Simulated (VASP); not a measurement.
Wanted: the native input for a VASP 6.6.1 run.

* Task: relaxation of cell and atoms
* Functional: PBE
* Potentials or basis: VASP PAW PBE potentials, release 64 (Al, N)
* Cutoff: 600 eV
* k mesh: 6 × 6 × 2
* Occupations: gaussian, width 0.2 eV
* Spin: no spin polarisation
* Dipole correction: no
* Further INCAR settings: ALGO = Normal; EDIFF = 1e-06; IBRION = 2; EDIFFG = -0.08; NSW = 36; ISIF = 3

The structure of Al6N lies in POSCAR:

```
Al6N
1.0
    2.9000000000      0.0000000000      0.0000000000
   -1.4500000000      2.5114736700      0.0000000000
    0.0000000000      0.0000000000     13.6500000000
Al N
6 1
Direct
    0.3333333300      0.6666666700      0.0900000000
    0.6666666700      0.3333333300      0.9100000000
    0.6666666700      0.3333333300      0.4200000000
    0.3333333300      0.6666666700      0.5800000000
    0.0000000000      0.0000000000      0.7420000000
    0.0000000000      0.0000000000      0.2580000000
    0.0000000000      0.0000000000      0.0000000000
```

One way to write it, as run:

INCAR

```
SYSTEM = Al6N
PREC = Accurate
ENCUT = 600
EDIFF = 1E-6
ISMEAR = 0
SIGMA = 0.2
LREAL = .FALSE.
LASPH = .TRUE.
NELM = 100
ALGO = Normal
ISIF = 3
LWAVE = .FALSE.
LCHARG = .FALSE.
GGA = PE
IBRION = 2
NSW = 36
EDIFFG = -0.08
```

KPOINTS

```
regular mesh
0
G
  6 6 2
  0 0 0
```

Potentials or basis: VASP PAW PBE potentials, release 64 (Al, N).

Run with:

```bash
$ cat potpaw_PBE.64/Al/POTCAR potpaw_PBE.64/N/POTCAR > POTCAR
$ mpirun -np 1 vasp_std > vasp.out
```

It gave:

```
Relaxed volume                         : 14.40 Å³/atom
Relaxed cell                           : a = 2.873 Å, b = 2.873 Å, c = 14.099 Å, α = 90.00°, β = 90.00°, γ = 120.00°
Space group after relaxing (to 0.05 Å) : P-3m1 (No. 164)
Energy gained by relaxing              : 14.9 meV/atom
Ionic steps                            : 6
Pressure after relaxing                : 0.2 GPa
Largest force after relaxing           : 0.063 eV/Å
```

Caveat: the k points lie up to 0.42 Å⁻¹ apart in the final cell; the relaxation stopped at a loose force limit of 0.08 eV/Å, so its end isn't a converged minimum.

Run time: 64 s on 1 thread of AMD EPYC 9R45 (Zen 5), on a shared host, peak memory 0.21 GiB.

A closer look at the VASP input:

The output of the VASP run above holds a warning:

```
Your highest band is occupied at some k-points! Unless you are
performing a calculation for an insulator or semiconductor, without
unoccupied bands, you have included TOO FEW BANDS!! Please increase
the parameter NBANDS in file INCAR to ensure that the highest band
is unoccupied at all k-points. It is always recommended to include
a few unoccupied bands to accelerate the convergence of
molecular-dynamics runs (even for insulators or semiconductors),
since the presence of unoccupied bands improves wavefunction
prediction and helps to suppress 'band-crossings'.
```

With 15 bands the highest one wasn't always empty. A run without an empty band can't tell whether further states should be occupied, and if they should, its results are off.

So the calculation was run again with this line in the INCAR, all else as before:

```
NBANDS = 21
```

The warning no longer appears.

|  | first run | second run |
| --- | --- | --- |
| relaxed volume per atom (Å³) | 14.40 | 14.40 |
| relaxed length of the first cell vector (Å) | 2.873 | 2.873 |
| relaxed length of the third cell vector (Å) | 14.099 | 14.096 |

Here the values hardly move, which could only be known by checking.

Both runs used VASP 6.6.1, the later one in a build with local bug fixes. The second took 99 s on one core of an Intel Xeon Platinum 8375C, on a shared host.
